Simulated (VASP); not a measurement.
Crystal: SnTe5.

```xyz
6
Lattice="3.6920 0.0000 0.0000 0.0000 3.6920 0.0000 0.0000 0.0000 15.6390" Properties=species:S:1:pos:R:3 pbc="T T T"
Sn    1.8460    1.8460    0.0000
Te    1.8460    1.8460    5.2310
Te    1.8460    1.8460   10.4081
Te    0.0000    0.0000    2.7523
Te    0.0000    0.0000   12.8868
Te    0.0000    0.0000    7.8195
```

- Program: VASP 6.6.1
- Task: relaxation of cell and atoms
- Functional: PBE
- Potentials or basis: VASP PAW PBE potentials, release 64 (Sn_d, Te)
- Cutoff: 600 eV
- k mesh: 6 × 6 × 1
- Occupations: gaussian, width 0.1 eV
- Spin: no spin polarisation

At the start: pressure -6.3 GPa; volume 35.53 Å³/atom.

Task: How do energy, volume and symmetry change on relaxing?

Result: Over 10 steps the energy falls by 300.1 meV/atom and the volume is 28.78 Å³/atom (-19.0 %); space group P4/mmm (No. 123, to 0.05 Å).

The path:
| step | energy change (eV) | largest force (eV/Å) | pressure (GPa) | volume (Å³) |
| --- | --- | --- | --- | --- |
| 1 | 0.0000 | 0.2817 | -6.33 | 213.17 |
| 2 | -1.0689 | 0.4657 | 0.28 | 172.66 |
| 3 | -1.0707 | 0.4686 | 0.62 | 171.47 |
| 4 | -1.3001 | 0.3594 | 1.04 | 169.67 |
| 5 | -1.6539 | 0.2932 | 3.34 | 162.34 |
| 6 | -1.7760 | 0.1875 | -0.09 | 172.35 |
| 7 | -1.7760 | 0.1896 | 0.00 | 172.17 |
| 8 | -1.7801 | 0.1750 | -0.02 | 172.22 |
| 9 | -1.7908 | 0.1361 | -0.06 | 172.37 |
| 10 | -1.8007 | 0.0285 | -0.02 | 172.65 |

Final structure:
```xyz
6
Lattice="3.7737 0.0000 0.0000 0.0000 3.7737 0.0000 0.0000 0.0000 12.1238" Properties=species:S:1:pos:R:3 pbc="T T T"
Sn    1.8869    1.8869    0.0000
Te    1.8869    1.8869    4.1679
Te    1.8869    1.8869    7.9558
Te    0.0000    0.0000    1.9329
Te    0.0000    0.0000   10.1908
Te    0.0000    0.0000    6.0619
```

Caveat: the k points lie up to 0.52 Å⁻¹ apart in the final cell; the volume moved by over 15 % at a fixed basis, so the end points are rough.

Cost: the PBE cell relaxation behind this (6 atoms in its input) needed 17 min (wall time) on one MPI rank of Intel Xeon 6975P-C. The command was `mpirun -np 1 vasp_std > vasp.out`. The host was shared, so the time is rough.

Refining the calculation:

The output of the VASP run above holds a warning:

```
Your highest band is occupied at some k-points! Unless you are
performing a calculation for an insulator or semiconductor, without
unoccupied bands, you have included TOO FEW BANDS!! Please increase
the parameter NBANDS in file INCAR to ensure that the highest band
is unoccupied at all k-points. It is always recommended to include
a few unoccupied bands to accelerate the convergence of
molecular-dynamics runs (even for insulators or semiconductors),
since the presence of unoccupied bands improves wavefunction
prediction and helps to suppress 'band-crossings'.
```

With 26 bands the highest one wasn't always empty. A run without an empty band can't tell whether further states should be occupied, and if they should, its results are off.

The run was repeated with this line in the INCAR, all else as before:

```
NBANDS = 37
```

The warning no longer appears.

|  | first run | second run |
| --- | --- | --- |
| relaxed volume per atom (Å³) | 28.78 | 28.82 |
| relaxed length of the first cell vector (Å) | 3.774 | 3.785 |
| relaxed length of the third cell vector (Å) | 12.124 | 12.073 |

Here the values hardly move, which could only be known by checking.

Both runs used VASP 6.6.1, the later one in a build with local bug fixes. The second took 18 min on one core of an Intel Xeon Platinum 8375C, on a shared host.
